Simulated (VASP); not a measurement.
A run of VASP 6.6.1 is set up as follows.

INCAR

```
ALGO = Normal ; DIPOL = 0.5 0.5 0.472
EDIFF = 1E-6 ; ENCUT = 520
GGA = PE ; IDIPOL = 3
ISIF = 2 ; ISMEAR = -1
KPAR = 4 ; LASPH = True
LCHARG = False ; LDIPOL = True
LREAL = Auto ; LWAVE = False
NBANDS = 296 ; NELM = 80
PREC = Accurate ; SIGMA = 0.1
```

KPOINTS

```
k-points
0
Gamma
  4 4 1
```

Contents of POSCAR:

```
BRh36
1.0
    8.0610173054     -0.0000000001      0.0000000000
    4.0305086528      6.9810457668      0.0000000000
    0.0000000000      0.0000000000     26.3093179413
Rh B
36 1
Direct
    0.0000000000      0.0000000000      0.3420841247
    0.1111111111      0.1111111111      0.4254740107
    0.2216410006      0.2216410006      0.5091877146
   -0.0046888572     -0.0046888572      0.5961278887
    0.0000000000      0.3333333333      0.3420841247
    0.1111111111      0.4444444444      0.4254740107
    0.2219037335      0.5557147999      0.5087528459
   -0.0046888572      0.3427110478      0.5961278887
    0.0000000000      0.6666666667      0.3420841247
    0.1111111111      0.7777777778      0.4254740107
    0.2216410006      0.8900513322      0.5091877146
    0.0007312586      0.6663010374      0.5916546867
    0.3333333333      0.0000000000      0.3420841247
    0.4444444444      0.1111111111      0.4254740107
    0.5557147999      0.2219037335      0.5087528459
    0.3427110478     -0.0046888572      0.5961278887
    0.3333333333      0.3333333333      0.3420841247
    0.4444444444      0.4444444444      0.4254740107
    0.5557147999      0.5557147999      0.5087528459
    0.3351498857      0.3351498857      0.5921502017
    0.3333333333      0.6666666667      0.3420841247
    0.4444444444      0.7777777778      0.4254740107
    0.5559346153      0.8886993590      0.5083231571
    0.3351498857      0.6630335620      0.5921502017
    0.6666666667      0.0000000000      0.3420841247
    0.7777777778      0.1111111111      0.4254740107
    0.8900513322      0.2216410006      0.5091877146
    0.6663010374      0.0007312586      0.5916546867
    0.6666666667      0.3333333333      0.3420841247
    0.7777777778      0.4444444444      0.4254740107
    0.8886993590      0.5559346153      0.5083231571
    0.6630335620      0.3351498857      0.5921502017
    0.6666666667      0.6666666667      0.3420841247
    0.7777777778      0.7777777778      0.4254740107
    0.8886993590      0.8886993590      0.5083231571
    0.6663010374      0.6663010374      0.5916546867
    0.1111111111      0.1111111111      0.6391890416
```

Potentials or basis: VASP PAW PBE potentials, release 64 (Rh_pv, B).

Launch:

```bash
$ cat potpaw_PBE.64/Rh_pv/POTCAR potpaw_PBE.64/B/POTCAR > POTCAR
$ mpirun -np 4 vasp_std > vasp.out
```

Problem. What does it give for the band gap on the k mesh?

Solution. Zero (an odd number of electrons rules out a gap without spin polarisation).

Problem. What does it give for the largest force?

Solution. 0.493 eV/Å.

Forces on the atoms (eV/Å):
```
Rh   0.016  0.009  0.046
Rh   0.000  0.000  0.073
Rh   0.008  0.005  0.004
Rh  -0.028 -0.016 -0.027
Rh   0.000 -0.018  0.046
Rh  -0.011 -0.043  0.005
Rh  -0.006  0.003  0.006
Rh   0.000  0.032 -0.027
Rh   0.015 -0.009  0.106
Rh   0.032  0.031  0.005
Rh   0.000 -0.009  0.004
Rh   0.002 -0.001 -0.018
Rh  -0.016  0.009  0.046
Rh  -0.042  0.012  0.005
Rh   0.000 -0.006  0.006
Rh   0.028 -0.016 -0.027
Rh   0.014  0.008 -0.002
Rh   0.000  0.000 -0.020
Rh   0.006  0.003  0.006
Rh  -0.006 -0.003 -0.014
Rh   0.000 -0.016 -0.002
Rh  -0.032  0.031  0.005
Rh   0.017 -0.010  0.014
Rh   0.000  0.007 -0.014
Rh   0.000  0.017  0.106
Rh   0.042  0.012  0.005
Rh  -0.008  0.005  0.004
Rh   0.000  0.002 -0.018
Rh  -0.014  0.008 -0.002
Rh   0.011 -0.043  0.005
Rh   0.000  0.019  0.014
Rh   0.006 -0.003 -0.014
Rh  -0.015 -0.009  0.106
Rh   0.000  0.000 -0.493
Rh  -0.017 -0.010  0.014
Rh  -0.002 -0.001 -0.018
B    0.000  0.000  0.068
```

Caveat: the highest band isn't always empty, so the run may have too few bands.

The PBE single point behind this (37 atoms in its input) took 42 min of wall time on 4 MPI ranks of Intel Xeon Platinum 8259CL (Skylake/Cascade Lake). The host was shared, so the time is rough.

Follow-up:

There is a warning in the output of the VASP run above:

```
Your highest band is occupied at some k-points! Unless you are
performing a calculation for an insulator or semiconductor, without
unoccupied bands, you have included TOO FEW BANDS!! Please increase
the parameter NBANDS in file INCAR to ensure that the highest band
is unoccupied at all k-points. It is always recommended to include
a few unoccupied bands to accelerate the convergence of
molecular-dynamics runs (even for insulators or semiconductors),
since the presence of unoccupied bands improves wavefunction
prediction and helps to suppress 'band-crossings'.
```

With 296 bands the highest one wasn't always empty. A run without an empty band can't tell whether further states should be occupied, and if they should, its results are off.

The run was repeated with this line in the INCAR, all else as before:

```
NBANDS = 415
```

The warning no longer appears.

|  | first run | second run |
| --- | --- | --- |
| largest force on an atom, counting any that are held fixed (eV/Å) | 0.493 | 0.493 |

Here the values hardly move, which could only be known by checking.

Both runs used VASP 6.6.1, the later one in a build with local bug fixes. The second took 139 min on one core of an Intel Xeon 6975P-C, on a shared host.
